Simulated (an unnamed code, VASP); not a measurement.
# WSeS: VASP beside the unnamed code, part 2 of 3

Aim: how closely do two programs agree when they are given the same cell, functional and k mesh? The cell is taken from a series of runs on this material, whose earlier steps may have relaxed, scaled, displaced or heated it; both programs get it as it stands.

VASP 6.6.1 and the unnamed code.

So far: The structure; the unnamed code: zone-centre phonons, PBEsol, pair 1.

### 3. VASP: zone-centre phonons, PBEsol, pair 1

Level of this step: PBEsol, no spin polarisation; plane waves and PAW (W, S, Se) (VASP).

The same cell, functional and mesh now go to VASP, with its own data sets.

Lines of VASP's logs that name or quote its potential files are left out.

Contents of INCAR:

```
SYSTEM = WSeS
PREC = Accurate
ENCUT = 600
EDIFF = 1E-08
NELM = 120
ISMEAR = 0
SIGMA = 0.01
LREAL = .FALSE.
ALGO = Normal
GGA = PS
NBANDS = 15
LASPH = .TRUE.
LORBIT = 11
LWAVE = .FALSE.
LCHARG = .FALSE.
ISIF = 2
LDIPOL = .TRUE.
IDIPOL = 3
DIPOL = 0.5 0.5 0.328
LVHAR = .TRUE.
IBRION = 8
GGA_COMPAT = .FALSE.
EFERMI = MIDGAP
NELMDL = -8
KPAR = 2
```

Contents of POSCAR:

```
WSeS
1.0
    3.1107863319      0.0000000000      0.0000000000
   -1.5553931659      2.7773401950      0.0000000000
    0.0000000000      0.0000000000     30.4000000000
W S Se
1 1 1
Direct
    0.3346335294      0.6692670587      0.3297548779
    0.6659029702      0.3318059404      0.3807832388
    0.6661301671      0.3322603342      0.2730145148
```

Contents of KPOINTS:

```
Automatic mesh
0
Gamma
12 12 1
0 0 0
```

Potentials, in the order of the species: W, S and Se (PBE family, release 64).

Started as:

```console
> mpirun -np 2 vasp_std
```

Numbers of over 12 decimals in the logs are rounded to 6 here.

What it wrote:

```text
[banner, memory and clock lines left out]
running    2 mpi-ranks, on    1 nodes
 distrk:  each k-point on    1 cores,    2 groups
 distr:  one band on    1 cores,    1 groups

 POSCAR found type information on POSCAR W S Se
 POSCAR found :  3 types and       3 ions
|                                                                             |
|               ----> ADVICE to this user running VASP <----                  |
|                                                                             |
|     You enforced a specific xc type in the INCAR file but a different       |
|     [... a line on the potential file left out ...]
|     I HOPE YOU KNOW WHAT YOU ARE DOING!                                     |
|                                                                             |

 LDA part: xc-table for (Slater+PW92), standard interpolation
 POSCAR, INCAR and KPOINTS ok, starting setup
 FFT: planning ... GRIDC
 FFT: planning ... GRID_SOFT
 FFT: planning ... GRID
 WAVECAR not read
 entering main loop
       N       E                     dE             d eps       ncg     rms          rms(c)
DAV:   1     0.143714880853E+03    0.14371E+03   -0.61073E+03  1290   0.946E+02
DAV:   2    -0.718934278527E+01   -0.15090E+03   -0.13921E+03  2213   0.165E+02
DAV:   3    -0.250222999263E+02   -0.17833E+02   -0.17699E+02  1801   0.724E+01
[... 8 lines left out ...]
DAV:  12    -0.242425988963E+02    0.11391E-02   -0.30662E-02  1808   0.120E+00    0.465E-01
DAV:  13    -0.242406070185E+02    0.19919E-02   -0.81498E-03  1745   0.648E-01    0.144E-01
DAV:  14    -0.242405809097E+02    0.26109E-04   -0.61798E-04  1808   0.195E-01    0.845E-02
[...]
DAV:  25    -0.242412247511E+02   -0.40418E-05   -0.11491E-07  1562   0.871E-04    0.340E-04
DAV:  26    -0.242412265452E+02   -0.17940E-05   -0.36611E-08  1476   0.603E-04    0.234E-04
DAV:  27    -0.242412276638E+02   -0.11186E-05   -0.17320E-08  1318   0.415E-04    0.147E-04
DAV:  28    -0.242412278369E+02   -0.17309E-06   -0.36270E-10  1443   0.149E-04    0.494E-05
DAV:  29    -0.242412280056E+02   -0.16872E-06   -0.49276E-10  1121   0.108E-04    0.508E-05
DAV:  30    -0.242412280571E+02   -0.51471E-07    0.32294E-10  1317   0.577E-05    0.247E-05
DAV:  31    -0.242412280785E+02   -0.21416E-07    0.53601E-10  1240   0.400E-05    0.211E-05
DAV:  32    -0.242412280853E+02   -0.68640E-08    0.59679E-10  1289   0.207E-05
   1 F= -.24241228E+02 E0= -.24241228E+02  d E =0.000000E+00
 Linear response reoptimize wavefunctions to high precision
DAV:   1    -0.242412280867E+02   -0.13979E-08    0.62515E-10  1247   0.101E-05
DAV:   2    -0.242412280867E+02    0.19099E-10    0.63022E-10  1408   0.380E-06
 Linear response DOF=           9
 Linear response progress:
  Degree of freedom:   1/  9
       N       E                     dE             d eps       ncg     rms          rms(c)
RMM:   1    -0.115284312119E+00   -0.11528E+00   -0.10601E-01  4065   0.181E+00
RMM:   2    -0.110390247916E+00    0.48941E-02   -0.34070E-03  3499   0.366E-01    0.175E-01
RMM:   3    -0.109768030036E+00    0.62222E-03   -0.36580E-04  3520   0.102E-01    0.104E-01
RMM:   4    -0.109538466755E+00    0.22956E-03   -0.42899E-04  3484   0.122E-01    0.148E-02
RMM:   5    -0.109578078751E+00   -0.39612E-04   -0.68045E-06  3898   0.166E-02    0.311E-03
[...]
Linear response progress:
  Degree of freedom:   5/  9
       N       E                     dE             d eps       ncg     rms          rms(c)
RMM:   1    -0.944851406326E-01   -0.94485E-01    0.77666E-03  3082   0.206E+00
RMM:   2    -0.927488650600E-01    0.17363E-02   -0.24279E-03  2090   0.380E-01    0.134E-01
RMM:   3    -0.929468918589E-01   -0.19803E-03   -0.12149E-04  2136   0.684E-02    0.777E-02
[... 3 lines left out ...]
RMM:   7    -0.931481365706E-01   -0.23265E-06   -0.16415E-08  2366   0.921E-04    0.174E-03
RMM:   8    -0.931577019645E-01   -0.95654E-05   -0.82645E-08  2137   0.125E-03    0.439E-04
RMM:   9    -0.931571163539E-01    0.58561E-06   -0.10633E-08  2395   0.330E-04    0.199E-04
RMM:  10    -0.931568205399E-01    0.29581E-06   -0.24203E-08  2384   0.992E-05    0.142E-04
RMM:  11    -0.931563508056E-01    0.46973E-06   -0.37947E-08  2322   0.109E-04    0.418E-05
RMM:  12    -0.931564070364E-01   -0.56231E-07   -0.10806E-07  2437   0.736E-05    0.119E-05
RMM:  13    -0.931563690141E-01    0.38022E-07    0.37445E-08  2407   0.685E-05    0.406E-06
[...]
RMM:  10    -0.149122946648E+00   -0.59063E-04   -0.13963E-06  2307   0.376E-03    0.653E-04
RMM:  11    -0.149142872859E+00   -0.19926E-04   -0.62104E-07  2403   0.225E-03    0.326E-04
RMM:  12    -0.149146122333E+00   -0.32495E-05   -0.11476E-06  2424   0.133E-03    0.184E-04
RMM:  13    -0.149152688665E+00   -0.65663E-05   -0.91624E-07  2439   0.118E-03    0.104E-04
RMM:  14    -0.149150532701E+00    0.21560E-05   -0.51731E-07  2502   0.582E-04    0.630E-05
[...]
RMM:  19    -0.149147270161E+00    0.13242E-06   -0.51292E-08  2329   0.631E-05    0.334E-06
RMM:  20    -0.149147236316E+00    0.33845E-07    0.11412E-10  2324   0.580E-05    0.135E-06
RMM:  21    -0.149147274578E+00   -0.38262E-07   -0.68997E-09  2255   0.548E-05    0.113E-06
RMM:  22    -0.149147323668E+00   -0.49089E-07    0.14563E-08  2189   0.530E-05    0.864E-07
RMM:  23    -0.149147378116E+00   -0.54448E-07   -0.85250E-09  2173   0.526E-05    0.612E-07
RMM:  24    -0.149147433048E+00   -0.54932E-07   -0.82340E-10  2184   0.527E-05    0.392E-07
RMM:  25    -0.149147447217E+00   -0.14169E-07   -0.75739E-09  1988   0.522E-05    0.222E-07
RMM:  26    -0.149147453232E+00   -0.60148E-08   -0.56484E-10  1968   0.522E-05    0.749E-08
 first order change of Fermi-energy  -0.18578E+00
 force on displaced ion       2 direction 3 :   0.000   0.498 -20.266
 Linear response progress:
  Degree of freedom:   7/  9
       N       E                     dE             d eps       ncg     rms          rms(c)
RMM:   1    -0.681074791759E-01   -0.68107E-01    0.28889E-02  5268   0.145E+00
RMM:   2    -0.670627067108E-01    0.10448E-02   -0.17257E-03  3653   0.285E-01    0.914E-02
RMM:   3    -0.671565403130E-01   -0.93834E-04   -0.65396E-05  3744   0.433E-02    0.551E-02
RMM:   4    -0.673126209049E-01   -0.15608E-03   -0.27663E-05  3808   0.308E-02    0.648E-03
RMM:   5    -0.672794440812E-01    0.33177E-04   -0.11228E-06  3889   0.617E-03    0.192E-03
RMM:   6    -0.672698841128E-01    0.95600E-05   -0.10430E-07  4033   0.170E-03    0.493E-04
RMM:   7    -0.672730480796E-01   -0.31640E-05   -0.33580E-08  3909   0.701E-04    0.156E-04
RMM:   8    -0.672726508987E-01    0.39718E-06   -0.44600E-08  4113   0.174E-04    0.279E-05
RMM:   9    -0.672724828853E-01    0.16801E-06   -0.40507E-08  4122   0.778E-05    0.132E-05
RMM:  10    -0.672723695697E-01    0.11332E-06   -0.81515E-09  3970   0.629E-05    0.360E-06
RMM:  11    -0.672723587552E-01    0.10815E-07   -0.35115E-08  4184   0.537E-05    0.216E-06
RMM:  12    -0.672723597945E-01   -0.10393E-08    0.26836E-09  3697   0.513E-05    0.870E-07
 first order change of Fermi-energy  -0.10172E-03
 force on displaced ion       3 direction 1 :  -9.528  -0.001  -0.001
 Linear response progress:
  Degree of freedom:   8/  9
       N       E                     dE             d eps       ncg     rms          rms(c)
RMM:   1    -0.692107041758E-01   -0.69211E-01    0.33672E-02  3024   0.147E+00
RMM:   2    -0.682902764237E-01    0.92043E-03   -0.17587E-03  2132   0.287E-01    0.938E-02
RMM:   3    -0.683881220125E-01   -0.97846E-04   -0.69119E-05  2174   0.443E-02    0.565E-02
RMM:   4    -0.685516972782E-01   -0.16358E-03   -0.30702E-05  2218   0.322E-02    0.731E-03
RMM:   5    -0.685302694014E-01    0.21428E-04   -0.19698E-06  2304   0.643E-03    0.421E-03
RMM:   6    -0.685074580458E-01    0.22811E-04   -0.30195E-07  2212   0.352E-03    0.705E-04
RMM:   7    -0.685076238917E-01   -0.16585E-06   -0.13716E-08  2373   0.648E-04    0.313E-04
RMM:   8    -0.685095980575E-01   -0.19742E-05   -0.56598E-09  2170   0.395E-04    0.739E-05
RMM:   9    -0.685093621509E-01    0.23591E-06   -0.43516E-10  2432   0.114E-04    0.265E-05
RMM:  10    -0.685091619442E-01    0.20021E-06   -0.45186E-09  2329   0.587E-05    0.973E-06
RMM:  11    -0.685090836482E-01    0.78296E-07   -0.32905E-08  2347   0.490E-05    0.241E-06
RMM:  12    -0.685090940565E-01   -0.10408E-07   -0.39169E-08  2299   0.416E-05    0.160E-06
RMM:  13    -0.685090873149E-01    0.67416E-08   -0.11934E-08  2281   0.425E-05    0.761E-07
 first order change of Fermi-energy   0.35847E+00
 force on displaced ion       3 direction 2 :  -0.000  -9.233  -0.410
 Linear response progress:
  Degree of freedom:   9/  9
       N       E                     dE             d eps       ncg     rms          rms(c)
RMM:   1    -0.152502491616E+00   -0.15250E+00    0.65334E-02  3677   0.204E+00
RMM:   2    -0.131081216960E+00    0.21421E-01   -0.13631E-02  2256   0.721E-01    0.342E-01
RMM:   3    -0.126462482877E+00    0.46187E-02   -0.15434E-02  2328   0.447E-01    0.251E-01
[... 8 lines left out ...]
RMM:  12    -0.125856802581E+00   -0.21575E-05   -0.38687E-07  2493   0.147E-03    0.253E-04
RMM:  13    -0.125863639135E+00   -0.68366E-05    0.27790E-07  2471   0.112E-03    0.135E-04
RMM:  14    -0.125862887945E+00    0.75119E-06    0.12289E-06  2534   0.751E-04    0.101E-04
[...]
RMM:  20    -0.125858591258E+00    0.60190E-07    0.24433E-09  2365   0.468E-05    0.394E-06
RMM:  21    -0.125858636542E+00   -0.45284E-07    0.11886E-08  2324   0.380E-05    0.145E-06
RMM:  22    -0.125858699442E+00   -0.62900E-07   -0.21657E-08  2243   0.364E-05    0.181E-06
RMM:  23    -0.125858761522E+00   -0.62080E-07   -0.35968E-08  2234   0.354E-05    0.111E-06
RMM:  24    -0.125858822561E+00   -0.61039E-07   -0.34807E-08  2204   0.351E-05    0.503E-07
RMM:  25    -0.125858846367E+00   -0.23806E-07   -0.47423E-08  2057   0.344E-05    0.394E-07
RMM:  26    -0.125858862020E+00   -0.15654E-07   -0.45465E-08  2015   0.344E-05    0.213E-07
RMM:  27    -0.125858866209E+00   -0.41886E-08   -0.46391E-08  1915   0.342E-05    0.528E-08
 first order change of Fermi-energy   0.28992E+00
 force on displaced ion       3 direction 3 :  -0.000  -0.413 -18.996
 Linear response finished
```

Hardware: 2 MPI ranks of Intel Xeon Platinum 8375C at 2.90GHz (Ice Lake), shared host.

Parts of OUTCAR (step 3):

```text
ion  position               nearest neighbor table
   1  0.335  0.669  0.330-   2 2.39   2 2.39   2 2.41   3 2.50   3 2.50   3 2.52
   2  0.666  0.332  0.381-   1 2.39   1 2.39   1 2.41
   3  0.666  0.332  0.273-   1 2.50   1 2.50   1 2.52

  LATTYP: Found a base centered orthorhombic cell.
 ALAT       =     3.1107863319
 B/A-ratio  =     1.7856193892
 C/A-ratio  =     9.7724487498

 Subroutine GETGRP returns: Found  2 space group operations
 (whereof  2 operations were pure point group operations)

The static configuration has the point symmetry C_1h.

 Found     43 irreducible k-points:

   k-points           NKPTS =     43   k-points in BZ     NKDIM =     43   number of bands    NBANDS=     15

   dimension x,y,z NGX =    28 NGY =   28 NGZ =  250
   dimension x,y,z NGXF=    56 NGYF=   56 NGZF=  500

   ENCUT  =  600.0 eV  44.10 Ry    6.64 a.u.   6.21  6.36 60.72*2*pi/ulx,y,z

   NELECT =      18.0000    total number of electrons

 k-points in reciprocal lattice and weights: Automatic mesh
   0.00000000  0.00000000  0.00000000       0.007
   0.08333333  0.00000000  0.00000000       0.028
   0.16666667  0.00000000  0.00000000       0.028
   0.25000000  0.00000000  0.00000000       0.028
   0.33333333  0.00000000  0.00000000       0.028
   0.41666667  0.00000000  0.00000000       0.028
   0.50000000  0.00000000  0.00000000       0.014
   0.00000000  0.08333333  0.00000000       0.014
   0.08333333  0.08333333  0.00000000       0.028
[...]
0.16666667  0.41666667  0.00000000       0.014
   0.00000000  0.50000000  0.00000000       0.007

 dipolmoment           0.000000      0.000000      0.033503 electrons x Angstroem

 average (electrostatic) potential at core
       1 -48.2847       2 -94.4905       3 -61.1342

  Total        2.5115576      0.3150765     -0.0401281      0.0000000      0.0003081      0.0000000
  in kB       15.3207803      1.9220013     -0.2447859      0.0000000      0.0018797      0.0000000
  external PRESSURE =       5.6659986 kB  Pullay stress =       0.0000000 kB

  energy-cutoff  :      600.00
  volume of cell :      262.65
      direct lattice vectors                 reciprocal lattice vectors
     3.110786332  0.000000000  0.000000000     0.321462130  0.180028360  0.000000000
    -1.555393166  2.777340195  0.000000000     0.000000000  0.360056720  0.000000000
     0.000000000  0.000000000 30.400000000     0.000000000  0.000000000  0.032894737

 POSITION                                       TOTAL-FORCE (eV/Angst)
 -----------------------------------------------------------------------------------
      0.00000      1.85878     10.02455         0.000000      0.002644      0.014274
      1.55539      0.92154     11.57581        -0.000000     -0.001335     -0.017965
      1.55539      0.92280      8.29964        -0.000000     -0.001309      0.003691
 -----------------------------------------------------------------------------------
    total drift:                               -0.000000      0.000027      0.000008

 Eigenvectors and eigenvalues of the dynamical matrix
 ----------------------------------------------------

   1 f  =   13.370464 THz    84.009102 2PiTHz  445.990670 cm-1    55.295771 meV
             X         Y         Z           dx          dy          dz
      0.000000  1.858782 10.024548     0.000000    0.019769   -0.390890
      1.555393  0.921538 11.575810    -0.000000   -0.050036    0.912134
      1.555393  0.922800  8.299641    -0.000000    0.001777    0.110993

   2 f  =   10.209186 THz    64.146205 2PiTHz  340.541777 cm-1    42.221780 meV
             X         Y         Z           dx          dy          dz
      0.000000  1.858782 10.024548    -0.463317   -0.000000   -0.000000
      1.555393  0.921538 11.575810     0.873330    0.000000    0.000000
      1.555393  0.922800  8.299641     0.150438    0.000000    0.000000

   3 f  =   10.014851 THz    62.925164 2PiTHz  334.059467 cm-1    41.418077 meV
             X         Y         Z           dx          dy          dz
      0.000000  1.858782 10.024548    -0.000000    0.462890    0.030603
      1.555393  0.921538 11.575810     0.000000   -0.871420   -0.040525
      1.555393  0.922800  8.299641     0.000000   -0.150841   -0.032059

   4 f  =    8.581144 THz    53.916916 2PiTHz  286.236146 cm-1    35.488743 meV
             X         Y         Z           dx          dy          dz
      0.000000  1.858782 10.024548     0.000000    0.003595    0.390781
      1.555393  0.921538 11.575810    -0.000000    0.040417    0.276328
      1.555393  0.922800  8.299641    -0.000000   -0.031121   -0.876538

   5 f  =    6.183174 THz    38.850025 2PiTHz  206.248468 cm-1    25.571539 meV
             X         Y         Z           dx          dy          dz
      0.000000  1.858782 10.024548     0.402253    0.000000   -0.000000
      1.555393  0.921538 11.575810     0.358515    0.000000   -0.000000
      1.555393  0.922800  8.299641    -0.842413   -0.000000    0.000000

   6 f  =    6.084124 THz    38.227681 2PiTHz  202.944547 cm-1    25.161906 meV
             X         Y         Z           dx          dy          dz
      0.000000  1.858782 10.024548    -0.000000    0.402432   -0.017454
      1.555393  0.921538 11.575810    -0.000000    0.357359    0.000141
      1.555393  0.922800  8.299641     0.000000   -0.841675    0.040274

   7 f/i=    0.000463 THz     0.002907 2PiTHz    0.015433 cm-1     0.001913 meV
             X         Y         Z           dx          dy          dz
      0.000000  1.858782 10.024548     0.789639    0.000000    0.000000
      1.555393  0.921538 11.575810     0.329790    0.000000   -0.000000
      1.555393  0.922800  8.299641     0.517405    0.000000    0.000000

   8 f/i=    0.001150 THz     0.007226 2PiTHz    0.038360 cm-1     0.004756 meV
             X         Y         Z           dx          dy          dz
      0.000000  1.858782 10.024548     0.000000   -0.789542   -0.000011
      1.555393  0.921538 11.575810     0.000000   -0.329812    0.000031
      1.555393  0.922800  8.299641     0.000000   -0.517540   -0.000065

   9 f/i=    0.813664 THz     5.112400 2PiTHz   27.140901 cm-1     3.365041 meV
             X         Y         Z           dx          dy          dz
      0.000000  1.858782 10.024548    -0.000000    0.000994   -0.832619
      1.555393  0.921538 11.575810    -0.000000    0.002944   -0.300021
      1.555393  0.922800  8.299641    -0.000000   -0.003334   -0.465524

 ELASTIC MODULI CONTR FROM IONIC RELAXATION (kBar)
 Direction    XX          YY          ZZ          XY          YZ          ZX
 --------------------------------------------------------------------------------
 XX        -104.2896    -81.9230   -241.0624     -0.0000      5.5585      0.0000
 YY         -81.9230   -110.3731   -250.9991     -0.0000     -5.2431     -0.0000
 ZZ        -241.0624   -250.9991   -640.4598     -0.0000     -0.4485     -0.0000
 XY          -0.0000     -0.0000     -0.0000    -11.7405     -0.0000      7.3477
 YZ           5.5585     -5.2431     -0.4485     -0.0000   -317.0842     -0.0000
 ZX           0.0000     -0.0000     -0.0000      7.3477     -0.0000   -295.8331
 --------------------------------------------------------------------------------

 vacuum level on the upper side and lower side of the slab         2.650         1.948
```

This run has no spin polarisation, so a moment on W, if there is one, isn't seen. The gap is read on the k-mesh alone, so it is an upper bound where the band edges lie off the mesh. Energies printed during the response cycles are not total energies of the cell. The PAW data sets were made with PBE, which is usual practice but a small mismatch for other functionals. The data set W keeps the semicore shell frozen, which is cheaper and a little less accurate.

### 4. Differences

Known differences besides the potentials themselves: fixed occupations in the unnamed code, narrow Gaussian smearing in VASP; the unnamed code cuts the interaction across the vacuum, VASP repeats the sheet with a dipole correction (LDIPOL); the data sets hold 36 valence electrons in the unnamed code (on its PAW soft_1 files) and 18 in VASP; the cutoff is 420 eV in the unnamed code and 600 eV in VASP; the unnamed code makes its cores anew for this functional, VASP keeps those of its PBE data sets. Total energies have different zeros and are not compared.

Both answers:

```csv
quantity,unnamed code,VASP,difference
frequency 1 of the sorted lists (cm⁻¹),0.0,-27.1,+27.1
```

That frequency is where the two lists differ most. Here are all the zone-centre modes by rising frequency (cm⁻¹; imaginary ones negative). Three are rigid translations and should lie at zero:

```csv
program,modes
unnamed code,"0.0, 0.0, 0.0, 202.1, 205.3, 282.2, 332.1, 338.6, 424.9"
VASP,"-27.1, 0.0, 0.0, 202.9, 206.2, 286.2, 334.1, 340.5, 446.0"
```

Not compared: the zone-centre modes one by one (VASP has an acoustic mode far from zero). Where the cell holds vacuum, a pressure given here is an average over it and none of the material.

### Correction: the dipole correction in a response run

The input of VASP's phonon run in step 3 combines linear response (IBRION = 8) with the dipole correction (LDIPOL). VASP doesn't warn of that, but in this version the combination can spoil the modes that move atoms along the normal. The modes show it: a free slab can be moved in any direction at no cost, so three of them must be zero, yet only two lie within 10 cm⁻¹ of zero.

The rerun leaves the dipole correction out. Changes to INCAR:

```diff
-LDIPOL = .TRUE.
-IDIPOL = 3
-DIPOL = 0.5 0.5 0.328
-LVHAR = .TRUE.
-KPAR = 2
+KPAR = 16
```

KPAR shares the k points among the ranks. Before and after:

| run | LDIPOL |
| --- | --- |
| first run | on |
| rerun | off |
| finite displacements | on |

The modes in cm⁻¹, with imaginary ones negative and each column sorted, so that a row need not be the same vibration throughout:

| no. | first run | rerun | finite displacements | unnamed code, unchanged |
| --- | --- | --- | --- | --- |
| 1 | -27.1 | 0.0 | 0.0 | 0.0 |
| 2 | 0.0 | 0.0 | 0.0 | 0.0 |
| 3 | 0.0 | 0.0 | 0.0 | 0.0 |
| 4 | 202.9 | 202.9 | 202.9 | 202.1 |
| 5 | 206.2 | 206.3 | 206.2 | 205.3 |
| 6 | 286.2 | 284.5 | 284.4 | 282.2 |
| 7 | 334.1 | 334.0 | 334.0 | 332.1 |
| 8 | 340.5 | 340.6 | 340.5 | 338.6 |
| 9 | 446.0 | 428.0 | 428.0 | 424.9 |

Finite displacements (IBRION = 6) are an independent check, and do work with the dipole correction. Row by row, the rerun and that check differ by at most 0.1 cm⁻¹. The first run was on 2 MPI ranks of Intel Xeon Platinum 8375C at 2.90GHz (Ice Lake), shared host. The new runs used another build of VASP 6.6.1, on 16 MPI ranks of AMD EPYC (Zen 4) in a virtual machine, shared host.

Other runs of this study shared this setting, and were rerun too (modes are numbered from the lowest):

| run | quantity | first | rerun |
| --- | --- | --- | --- |
| PBEsol phonon run, first cell vector 3.207 Å | mode 1 (cm⁻¹) | -27.1 | 0.0 |
|  | mode 9 (cm⁻¹) | 446.0 | 428.0 |

Row by row, the first run and the rerun differ most at no. 1 (-27.1 against 0.0 cm⁻¹) and no. 9 (446.0 against 428.0 cm⁻¹). Row by row, the rerun and the unnamed code differ by at most 3.2 cm⁻¹. The new values replace the first ones. The other numbers above are still those of the first settings.

(Continued in part 3 of 3.)

[Lines on the potential files, build, host, timing and source positions are cut from VASP's logs without a mark.]

[Logs are printed without paths, hosts, clocks, repeated set-up lines and the standing remarks that a program may print on its own settings, such as how far it seeks lower states.]

[Hosts, paths, dates, database ids (printed as entryN), source tags and the programs' standing remarks are cut or masked in the printed files.]

[VASP runs that did not converge can be left out without a line of their own.]
